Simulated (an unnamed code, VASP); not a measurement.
# TiO2 in two plane-wave programs

Wanted: the spread between two codes on one cell, functional and k mesh. The cell is taken from a series of runs on this material, whose earlier steps may have relaxed, scaled, displaced or heated it; both programs get it as it stands.

Method: plane waves, with VASP 6.6.1 beside it; PBE, in the unnamed code.

**1. Set-up**

The cell holds 3 atoms: 1 Ti and 2 O. Cell: a = 2.910 Å, b = 2.910 Å, c = 28.700 Å, α = 90.0°, β = 90.0°, γ = 120.0°. Vacuum lies along c.

As a file:

```
Ti O
1.0
     2.91047    0.00000    0.00000
    -1.45523    2.52054    0.00000
     0.00000    0.00000   28.70000
Ti O
1 2
Direct
  0.33333 0.66667 0.34843
  0.66667 0.33333 0.38756
  0.66667 0.33333 0.30931
```

**2. VASP: zone-centre phonons, PBE, pair 1**

Second derivatives magnify differences that forces hide, and they need a tight electronic threshold.

Lines of VASP's logs that name or quote its potential files are left out.

File INCAR:

```
SYSTEM = TiO2
PREC = Accurate
ENCUT = 600
EDIFF = 1E-08
NELM = 120
ISMEAR = 0
SIGMA = 0.01
LREAL = .FALSE.
ALGO = Normal
GGA = PE
NBANDS = 18
LASPH = .TRUE.
LORBIT = 11
LWAVE = .FALSE.
LCHARG = .FALSE.
ISIF = 2
LDIPOL = .TRUE.
IDIPOL = 3
DIPOL = 0.5 0.5 0.348
LVHAR = .TRUE.
IBRION = 8
GGA_COMPAT = .FALSE.
EFERMI = MIDGAP
NELMDL = -8
KPAR = 2
```

File POSCAR:

```
TiO2
1.0
    2.9104668653      0.0000000000      0.0000000000
   -1.4552334326      2.5205382422      0.0000000000
    0.0000000000      0.0000000000     28.7000000000
Ti O
1 2
Direct
    0.3333333333      0.6666666667      0.3484320557
    0.6666666667      0.3333333333      0.3875563117
    0.6666666667      0.3333333333      0.3093077998
```

File KPOINTS:

```
Automatic mesh
0
Gamma
12 12 1
0 0 0
```

PAW data sets: Ti_sv and O (PBE family, release 64).

Run with:

```console
$ mpirun -np 2 vasp_std
```

Numbers of over 12 decimals in the logs are rounded to 6 here.

What it wrote:

```text
[banner, memory and clock lines left out]
running    2 mpi-ranks, on    1 nodes
 distrk:  each k-point on    1 cores,    2 groups
 distr:  one band on    1 cores,    1 groups

 POSCAR found type information on POSCAR TiO
 POSCAR found :  2 types and       3 ions
 LDA part: xc-table for (Slater+PW92), standard interpolation
 POSCAR, INCAR and KPOINTS ok, starting setup
 FFT: planning ... GRIDC
 FFT: planning ... GRID_SOFT
 FFT: planning ... GRID
 WAVECAR not read
 entering main loop
       N       E                     dE             d eps       ncg     rms          rms(c)
DAV:   1     0.240660219591E+03    0.24066E+03   -0.12351E+04   836   0.118E+03
DAV:   2     0.372853869346E+01   -0.23693E+03   -0.22808E+03   954   0.303E+02
DAV:   3    -0.319798783580E+02   -0.35708E+02   -0.35576E+02  1048   0.123E+02
DAV:   4    -0.334292514604E+02   -0.14494E+01   -0.14471E+01  1002   0.238E+01
DAV:   5    -0.335142677704E+02   -0.85016E-01   -0.84970E-01  1008   0.424E+00
DAV:   6    -0.335160753472E+02   -0.18076E-02   -0.18075E-02   942   0.640E-01
DAV:   7    -0.335161183378E+02   -0.42991E-04   -0.42990E-04  1046   0.955E-02
DAV:   8    -0.335161188574E+02   -0.51959E-06   -0.51966E-06   934   0.104E-02    0.208E+01
DAV:   9    -0.275888710185E+02    0.59272E+01   -0.67455E+01   846   0.795E+01    0.193E+01
DAV:  10    -0.265686252944E+02    0.10202E+01   -0.50613E+01   824   0.589E+01    0.973E+00
DAV:  11    -0.251987059247E+02    0.13699E+01   -0.32658E+00   776   0.210E+01    0.280E+00
DAV:  12    -0.251342360574E+02    0.64470E-01   -0.61094E-01  1006   0.636E+00    0.145E+00
DAV:  13    -0.251446402589E+02   -0.10404E-01   -0.71660E-02   798   0.248E+00    0.708E-01
DAV:  14    -0.251370211032E+02    0.76192E-02   -0.16859E-02   848   0.132E+00    0.347E-01
[...]
DAV:  24    -0.251358056804E+02   -0.10332E-04   -0.12976E-06   802   0.951E-03    0.479E-04
DAV:  25    -0.251358091440E+02   -0.34636E-05   -0.24032E-07   918   0.258E-03    0.145E-03
DAV:  26    -0.251358105415E+02   -0.13975E-05   -0.29955E-07  1008   0.453E-03    0.511E-04
DAV:  27    -0.251358112452E+02   -0.70368E-06   -0.12333E-08   670   0.691E-04    0.470E-04
DAV:  28    -0.251358116234E+02   -0.37818E-06   -0.10193E-08   638   0.571E-04    0.172E-04
DAV:  29    -0.251358116903E+02   -0.66967E-07   -0.20425E-09   502   0.308E-04    0.864E-05
DAV:  30    -0.251358117146E+02   -0.24261E-07   -0.78063E-10   444   0.319E-04    0.473E-05
DAV:  31    -0.251358117232E+02   -0.86065E-08   -0.33842E-11   422   0.155E-04
   1 F= -.25135812E+02 E0= -.25135812E+02  d E =0.000000E+00
 Linear response reoptimize wavefunctions to high precision
DAV:   1    -0.251358117276E+02   -0.43733E-08    0.16757E-10   458   0.569E-05
DAV:   2    -0.251358117276E+02    0.90949E-11    0.19766E-10   436   0.228E-05
 Linear response DOF=           4
 Linear response progress:
  Degree of freedom:   1/  4
       N       E                     dE             d eps       ncg     rms          rms(c)
RMM:   1    -0.689992795902E+00   -0.68999E+00    0.85406E+00  2750   0.125E+02
RMM:   2    -0.666129144756E+00    0.23864E-01   -0.14485E-01  4370   0.349E+00    0.275E-01
RMM:   3    -0.663203783219E+00    0.29254E-02   -0.23584E-02  5054   0.928E-01    0.150E-01
RMM:   4    -0.662299382307E+00    0.90440E-03   -0.14011E-02  5408   0.477E-01    0.277E-02
RMM:   5    -0.663174793276E+00   -0.87541E-03   -0.25053E-03  5808   0.184E-01    0.242E-02
RMM:   6    -0.664064147940E+00   -0.88935E-03   -0.26148E-04  5404   0.709E-02    0.946E-03
RMM:   7    -0.664387280610E+00   -0.32313E-03   -0.78198E-05  5661   0.375E-02    0.253E-03
RMM:   8    -0.664331736114E+00    0.55544E-04   -0.64947E-05  6123   0.170E-02    0.940E-04
RMM:   9    -0.664280601412E+00    0.51135E-04   -0.26968E-05  5857   0.936E-03    0.205E-03
RMM:  10    -0.664333974264E+00   -0.53373E-04   -0.22933E-05  5561   0.561E-03    0.760E-04
RMM:  11    -0.664358890622E+00   -0.24916E-04   -0.17508E-05  5926   0.346E-03    0.116E-04
RMM:  12    -0.664369635179E+00   -0.10745E-04   -0.15445E-05  6097   0.215E-03    0.169E-04
RMM:  13    -0.664363335994E+00    0.62992E-05   -0.10698E-05  5817   0.144E-03    0.512E-05
RMM:  14    -0.664364928974E+00   -0.15930E-05   -0.97956E-06  6124   0.992E-04    0.279E-05
[...]
RMM:  19    -0.664365682619E+00    0.20898E-07   -0.32770E-06  6050   0.324E-04    0.242E-05
RMM:  20    -0.664365784071E+00   -0.10145E-06   -0.32121E-06  5738   0.275E-04    0.255E-05
RMM:  21    -0.664365769056E+00    0.15015E-07   -0.23220E-06  5704   0.238E-04    0.253E-05
RMM:  22    -0.664365920503E+00   -0.15145E-06   -0.19229E-06  5411   0.213E-04    0.183E-05
RMM:  23    -0.664365907273E+00    0.13230E-07   -0.16675E-06  5688   0.185E-04    0.139E-05
RMM:  24    -0.664365989690E+00   -0.82417E-07   -0.15915E-06  5796   0.160E-04    0.129E-05
RMM:  25    -0.664365973966E+00    0.15724E-07   -0.11982E-06  4852   0.139E-04    0.147E-05
RMM:  26    -0.664365980394E+00   -0.64282E-08   -0.10351E-06  5460   0.123E-04    0.141E-05
 first order change of Fermi-energy  -0.74577E-04
 force on displaced ion       1 direction 1 : -10.998   0.015   0.000
 Linear response progress:
  Degree of freedom:   2/  4
       N       E                     dE             d eps       ncg     rms          rms(c)
RMM:   1    -0.960095391899E+00   -0.96010E+00    0.25675E+00   755   0.124E+02
RMM:   2    -0.978296496686E+00   -0.18201E-01   -0.12819E-01  1106   0.309E+00    0.750E-01
RMM:   3    -0.977607133433E+00    0.68936E-03   -0.78081E-02  1132   0.186E+00    0.128E+00
RMM:   4    -0.952708491452E+00    0.24899E-01   -0.32389E-02  1148   0.110E+00    0.330E-01
RMM:   5    -0.950699383544E+00    0.20091E-02   -0.16841E-02  1203   0.748E-01    0.621E-02
RMM:   6    -0.951156996184E+00   -0.45761E-03   -0.25520E-03  1321   0.192E-01    0.351E-02
RMM:   7    -0.951810453315E+00   -0.65346E-03   -0.77073E-04  1305   0.109E-01    0.162E-02
RMM:   8    -0.952417491448E+00   -0.60704E-03   -0.19710E-04  1331   0.568E-02    0.790E-03
RMM:   9    -0.952599948530E+00   -0.18246E-03   -0.19929E-05  1406   0.257E-02    0.515E-03
RMM:  10    -0.952862931006E+00   -0.26298E-03    0.41510E-05  1331   0.190E-02    0.315E-03
RMM:  11    -0.953076835181E+00   -0.21390E-03   -0.35181E-05  1319   0.146E-02    0.173E-03
RMM:  12    -0.953074031472E+00    0.28037E-05   -0.78346E-07  1419   0.737E-03    0.922E-04
RMM:  13    -0.953076860223E+00   -0.28288E-05   -0.23869E-05  1381   0.437E-03    0.518E-04
RMM:  14    -0.953076126212E+00    0.73401E-06   -0.67948E-06  1392   0.262E-03    0.246E-04
[...]
RMM:  19    -0.953039962089E+00    0.10839E-05    0.44644E-07  1411   0.222E-04    0.974E-06
RMM:  20    -0.953039362300E+00    0.59979E-06   -0.41900E-08  1451   0.135E-04    0.365E-06
RMM:  21    -0.953039434685E+00   -0.72385E-07    0.15936E-07  1455   0.789E-05    0.187E-06
RMM:  22    -0.953039491927E+00   -0.57242E-07    0.19690E-07  1474   0.472E-05    0.208E-06
RMM:  23    -0.953039598031E+00   -0.10610E-06    0.23989E-07  1504   0.246E-05    0.791E-07
RMM:  24    -0.953039907825E+00   -0.30979E-06    0.16235E-08  1380   0.168E-05    0.142E-06
RMM:  25    -0.953039943955E+00   -0.36129E-07    0.16704E-09  1398   0.976E-06    0.682E-07
RMM:  27    -0.953040014334E+00   -0.14286E-07    0.16578E-08  1216   0.474E-06    0.666E-08
 first order change of Fermi-energy   0.12569E+00
 force on displaced ion       1 direction 3 :   0.000   0.000 -60.460
 Linear response progress:
  Degree of freedom:   3/  4
       N       E                     dE             d eps       ncg     rms          rms(c)
RMM:   1    -0.366407827934E+00   -0.36641E+00    0.16283E-01  5986   0.381E+00
RMM:   2    -0.353796476808E+00    0.12611E-01   -0.13618E-02  4965   0.933E-01    0.192E-01
RMM:   3    -0.355708658686E+00   -0.19122E-02   -0.32792E-03  5916   0.315E-01    0.103E-01
RMM:   4    -0.357660892878E+00   -0.19522E-02   -0.87439E-04  5743   0.191E-01    0.248E-02
RMM:   5    -0.357937201232E+00   -0.27631E-03   -0.38388E-04  6565   0.861E-02    0.624E-03
RMM:   6    -0.357931172728E+00    0.60285E-05   -0.72083E-05  6629   0.383E-02    0.438E-03
RMM:   7    -0.357922916222E+00    0.82565E-05   -0.26429E-05  6670   0.191E-02    0.334E-03
RMM:   8    -0.357914352883E+00    0.85633E-05   -0.94747E-06  6495   0.110E-02    0.840E-04
RMM:   9    -0.357919341048E+00   -0.49882E-05   -0.44088E-06  6721   0.602E-03    0.269E-04
RMM:  10    -0.357922075517E+00   -0.27345E-05    0.73653E-07  6794   0.331E-03    0.872E-05
RMM:  11    -0.357922186774E+00   -0.11126E-06   -0.70233E-07  6758   0.186E-03    0.560E-05
RMM:  12    -0.357921992388E+00    0.19439E-06    0.24902E-08  6791   0.107E-03    0.390E-05
RMM:  13    -0.357921640193E+00    0.35220E-06   -0.27601E-07  6789   0.622E-04    0.148E-05
RMM:  14    -0.357921651759E+00   -0.11567E-07   -0.83548E-08  6862   0.368E-04    0.153E-05
RMM:  15    -0.357921623612E+00    0.28148E-07   -0.66787E-08  6834   0.213E-04    0.952E-06
RMM:  16    -0.357921584193E+00    0.39419E-07   -0.53928E-08  6743   0.128E-04    0.371E-06
RMM:  17    -0.357921568220E+00    0.15973E-07   -0.50524E-08  6704   0.745E-05    0.285E-06
RMM:  18    -0.357921568357E+00   -0.13670E-09   -0.58779E-09  6604   0.438E-05    0.267E-06
 first order change of Fermi-energy  -0.95844E-04
 force on displaced ion       2 direction 1 :   0.226   0.010   0.003
 Linear response progress:
  Degree of freedom:   4/  4
       N       E                     dE             d eps       ncg     rms          rms(c)
RMM:   1    -0.447880420150E+00   -0.44788E+00   -0.42790E-02  1510   0.496E+00
RMM:   2    -0.396787456343E+00    0.51093E-01   -0.23612E-02  1313   0.112E+00    0.435E-01
RMM:   3    -0.399262848164E+00   -0.24754E-02   -0.15725E-02  1278   0.735E-01    0.482E-01
RMM:   4    -0.395499414057E+00    0.37634E-02   -0.52502E-03  1295   0.456E-01    0.119E-01
RMM:   5    -0.396512276288E+00   -0.10129E-02   -0.98116E-04  1351   0.195E-01    0.240E-02
RMM:   6    -0.396580432448E+00   -0.68156E-04   -0.38369E-04  1488   0.959E-02    0.196E-02
RMM:   7    -0.396574622057E+00    0.58104E-05   -0.59372E-05  1452   0.449E-02    0.931E-03
RMM:   8    -0.396593525397E+00   -0.18903E-04   -0.17861E-05  1634   0.233E-02    0.993E-03
RMM:   9    -0.396633513988E+00   -0.39989E-04   -0.67643E-06  1433   0.202E-02    0.342E-03
RMM:  10    -0.396639915488E+00   -0.64015E-05    0.85271E-06  1472   0.834E-03    0.949E-04
RMM:  11    -0.396657445127E+00   -0.17530E-04    0.57185E-06  1483   0.543E-03    0.902E-04
RMM:  12    -0.396664140209E+00   -0.66951E-05    0.67832E-06  1542   0.360E-03    0.305E-04
RMM:  13    -0.396666769741E+00   -0.26295E-05    0.24453E-06  1550   0.225E-03    0.201E-04
RMM:  14    -0.396666977563E+00   -0.20782E-06    0.27150E-06  1579   0.130E-03    0.115E-04
[...]
RMM:  20    -0.396656870262E+00    0.26119E-06   -0.26586E-07  1593   0.868E-05    0.382E-06
RMM:  21    -0.396656752633E+00    0.11763E-06    0.47760E-08  1596   0.523E-05    0.348E-06
RMM:  22    -0.396656771659E+00   -0.19026E-07   -0.61601E-08  1504   0.361E-05    0.179E-06
RMM:  23    -0.396656792242E+00   -0.20583E-07    0.21083E-08  1609   0.209E-05    0.106E-06
RMM:  24    -0.396656825950E+00   -0.33709E-07    0.83948E-09  1457   0.131E-05    0.574E-07
RMM:  25    -0.396656836496E+00   -0.10545E-07    0.67739E-09  1497   0.780E-06    0.747E-07
RMM:  26    -0.396656851326E+00   -0.14831E-07   -0.21422E-09  1447   0.518E-06    0.153E-07
RMM:  27    -0.396656853237E+00   -0.19104E-08   -0.74433E-09  1319   0.333E-06    0.101E-07
 first order change of Fermi-energy  -0.20518E+01
 force on displaced ion       2 direction 3 :   0.000   0.000 -12.161
 Linear response finished
```

OUTCAR, selected parts (step 2):

```text
ion  position               nearest neighbor table
   1  0.333  0.667  0.348-   3 2.02   3 2.02   3 2.02   2 2.02   2 2.02   2 2.02
   2  0.667  0.333  0.388-   1 2.02   1 2.02   1 2.02
   3  0.667  0.333  0.309-   1 2.02   1 2.02   1 2.02

  LATTYP: Found a hexagonal cell.
 ALAT       =     2.9104668653
 C/A-ratio  =     9.8609609139

 Subroutine GETGRP returns: Found 12 space group operations
 (whereof  6 operations were pure point group operations)

The static configuration has the point symmetry C_3v.
 The point group associated with its full space group is D_3h.

 Found     19 irreducible k-points:

   k-points           NKPTS =     19   k-points in BZ     NKDIM =     19   number of bands    NBANDS=     18

   dimension x,y,z NGX =    24 NGY =   24 NGZ =  240
   dimension x,y,z NGXF=    48 NGYF=   48 NGZF=  480

   ENCUT  =  600.0 eV  44.10 Ry    6.64 a.u.   5.81  5.81 57.32*2*pi/ulx,y,z

   NELECT =      24.0000    total number of electrons

 k-points in reciprocal lattice and weights: Automatic mesh
   0.00000000  0.00000000  0.00000000       0.007
   0.08333333  0.00000000  0.00000000       0.042
   0.16666667  0.00000000  0.00000000       0.042
   0.25000000  0.00000000  0.00000000       0.042
   0.33333333  0.00000000  0.00000000       0.042
   0.41666667  0.00000000  0.00000000       0.042
   0.50000000  0.00000000  0.00000000       0.021
   0.08333333  0.08333333  0.00000000       0.042
   0.16666667  0.08333333  0.00000000       0.083
[...]
0.33333333  0.25000000  0.00000000       0.083
   0.33333333  0.33333333  0.00000000       0.014

 dipolmoment           0.000000      0.000000      0.000000 electrons x Angstroem

 average (electrostatic) potential at core
       1 -87.4652       2 -80.6122       3 -80.6122

  Total       -0.9524148     -0.9524148      0.0658727     -0.0000000      0.0000000      0.0000000
  in kB       -7.2476775     -7.2476775      0.5012772     -0.0000000      0.0000000      0.0000000
  external PRESSURE =      -4.6646926 kB  Pullay stress =       0.0000000 kB

  energy-cutoff  :      600.00
  volume of cell :      210.54
      direct lattice vectors                 reciprocal lattice vectors
     2.910466865  0.000000000  0.000000000     0.343587488  0.198370329  0.000000000
    -1.455233433  2.520538242  0.000000000     0.000000000  0.396740658  0.000000000
     0.000000000  0.000000000 28.700000000     0.000000000  0.000000000  0.034843206

 POSITION                                       TOTAL-FORCE (eV/Angst)
 -----------------------------------------------------------------------------------
     -0.00000      1.68036     10.00000         0.000000      0.000000     -0.000000
      1.45523      0.84018     11.12287        -0.000000     -0.000000      0.065427
      1.45523      0.84018      8.87713        -0.000000     -0.000000     -0.065427
 -----------------------------------------------------------------------------------
    total drift:                                0.000000     -0.000000      0.000047

 Eigenvectors and eigenvalues of the dynamical matrix
 ----------------------------------------------------

   1 f  =   21.471730 THz   134.910859 2PiTHz  716.219822 cm-1    88.799900 meV
             X         Y         Z           dx          dy          dz
     -0.000000  1.680359 10.000000    -0.000000   -0.000000   -0.000000
      1.455233  0.840179 11.122866     0.000000   -0.000000    0.707107
      1.455233  0.840179  8.877134     0.000000   -0.000000   -0.707107

   2 f  =   18.976406 THz   119.232278 2PiTHz  632.984783 cm-1    78.480075 meV
             X         Y         Z           dx          dy          dz
     -0.000000  1.680359 10.000000     0.000000    0.000000    0.947232
      1.455233  0.840179 11.122866    -0.000000    0.000000   -0.226662
      1.455233  0.840179  8.877134    -0.000000    0.000000   -0.226662

   3 f  =   11.829151 THz    74.324746 2PiTHz  394.577998 cm-1    48.921415 meV
             X         Y         Z           dx          dy          dz
     -0.000000  1.680359 10.000000     0.532355    0.343200   -0.000000
      1.455233  0.840179 11.122866    -0.459894   -0.296485   -0.000000
      1.455233  0.840179  8.877134    -0.459894   -0.296485    0.000000

   4 f  =   11.829151 THz    74.324746 2PiTHz  394.577998 cm-1    48.921415 meV
             X         Y         Z           dx          dy          dz
     -0.000000  1.680359 10.000000    -0.343200    0.532355   -0.000000
      1.455233  0.840179 11.122866     0.296485   -0.459894   -0.000000
      1.455233  0.840179  8.877134     0.296485   -0.459894   -0.000000

   5 f/i=    0.007085 THz     0.044514 2PiTHz    0.236318 cm-1     0.029300 meV
             X         Y         Z           dx          dy          dz
     -0.000000  1.680359 10.000000    -0.730683   -0.254783    0.000000
      1.455233  0.840179 11.122866    -0.422905   -0.147463   -0.000000
      1.455233  0.840179  8.877134    -0.422905   -0.147463    0.000000

   6 f/i=    0.007085 THz     0.044514 2PiTHz    0.236318 cm-1     0.029300 meV
             X         Y         Z           dx          dy          dz
     -0.000000  1.680359 10.000000    -0.254783    0.730683    0.000000
      1.455233  0.840179 11.122866    -0.147463    0.422905    0.000000
      1.455233  0.840179  8.877134    -0.147463    0.422905    0.000000

   7 f/i=    9.524112 THz    59.841759 2PiTHz  317.690172 cm-1    39.388544 meV
             X         Y         Z           dx          dy          dz
     -0.000000  1.680359 10.000000    -0.000000    0.000000    0.000000
      1.455233  0.840179 11.122866     0.383146   -0.594306    0.000000
      1.455233  0.840179  8.877134    -0.383146    0.594306    0.000000

   8 f/i=    9.524112 THz    59.841759 2PiTHz  317.690172 cm-1    39.388544 meV
             X         Y         Z           dx          dy          dz
     -0.000000  1.680359 10.000000    -0.000000   -0.000000    0.000000
      1.455233  0.840179 11.122866    -0.594306   -0.383146    0.000000
      1.455233  0.840179  8.877134     0.594306    0.383146   -0.000000

   9 f/i=   11.874953 THz    74.612529 2PiTHz  396.105787 cm-1    49.110836 meV
             X         Y         Z           dx          dy          dz
     -0.000000  1.680359 10.000000    -0.000000    0.000000   -0.320548
      1.455233  0.840179 11.122866     0.000000   -0.000000   -0.669794
      1.455233  0.840179  8.877134    -0.000000    0.000000   -0.669794

 ELASTIC MODULI CONTR FROM IONIC RELAXATION (kBar)
 Direction    XX          YY          ZZ          XY          YZ          ZX
 --------------------------------------------------------------------------------
 XX         -18.3168    -17.8506   -103.8697     -0.0000     -0.0000     -0.0000
 YY         -17.8506    -18.3168   -103.8697     -0.0000      0.0000     -0.0000
 ZZ        -103.8697   -103.8697   -596.6108     -0.0000      0.0000     -0.0000
 XY          -0.0000     -0.0000     -0.0000     -0.2331      0.0000     -0.0000
 YZ          -0.0000      0.0000      0.0000     -0.0000     -0.0000      0.0000
 ZX          -0.0000     -0.0000     -0.0000     -0.0000      0.0000      0.0000
 --------------------------------------------------------------------------------

 vacuum level on the upper side and lower side of the slab         1.966         1.966
```

This run has no spin polarisation, so a moment on Ti, if there is one, isn't seen. The gap is read on the k-mesh alone, so it is an upper bound where the band edges lie off the mesh. Energies printed during the response cycles are not total energies of the cell.

**A fault in the set-up: the dipole correction in a response run**

The input of VASP's phonon run in step 2 combines linear response (IBRION = 8) with the dipole correction (LDIPOL). VASP doesn't warn of that, but in this version the combination can spoil the modes that move atoms along the normal. The modes show it: a free slab can be moved in any direction at no cost, so three of them must be zero, yet only two lie within 10 cm⁻¹ of zero.

The rerun leaves the dipole correction out. Changes to INCAR:

```diff
-LDIPOL = .TRUE.
-IDIPOL = 3
-DIPOL = 0.5 0.5 0.348
-LVHAR = .TRUE.
-KPAR = 2
+KPAR = 4
```

KPAR shares the k points among the ranks. The runs of the test:

| run | LDIPOL |
| --- | --- |
| first run | on |
| rerun | off |
| finite displacements | on |

The modes in cm⁻¹, with imaginary ones negative and each column sorted, so that a row need not be the same vibration throughout:

| no. | first run | rerun | finite displacements |
| --- | --- | --- | --- |
| 1 | -396.1 | -317.7 | -317.4 |
| 2 | -317.7 | -317.7 | -317.4 |
| 3 | -317.7 | -0.2 | -0.1 |
| 4 | -0.2 | -0.2 | 0.0 |
| 5 | -0.2 | -0.1 | 0.0 |
| 6 | 394.6 | 394.5 | 394.9 |
| 7 | 394.6 | 394.5 | 394.9 |
| 8 | 633.0 | 583.1 | 586.4 |
| 9 | 716.2 | 715.5 | 715.6 |

Finite displacements (IBRION = 6) are an independent check, and do work with the dipole correction. Row by row, the rerun and that check differ by at most 3.4 cm⁻¹. Differences are taken before rounding. The first run was on 2 MPI ranks of AMD EPYC 9R45 (Zen 5), shared host. The new runs used another build of VASP 6.6.1, on 4 MPI ranks of AMD EPYC (Zen 3) in a virtual machine, shared host.

Row by row, the first run and the rerun differ most at no. 1 (-396.1 against -317.7 cm⁻¹), no. 3 (-317.7 against -0.2 cm⁻¹) and no. 8 (633.0 against 583.1 cm⁻¹). These values supersede the first ones. Other numbers and conclusions above still rest on the first settings, and may be off too.

(Continued in part 2 of 3.)

[Lines on the potential files, build, host, timing and source positions are cut from VASP's logs without a mark.]

[Logs are printed without paths, hosts, clocks, repeated set-up lines and the standing remarks that a program may print on its own settings, such as how far it seeks lower states.]

[Hosts, paths, dates, database ids (printed as entryN), source tags and the programs' standing remarks are cut or masked in the printed files.]

[VASP runs that did not converge can be left out without a line of their own.]
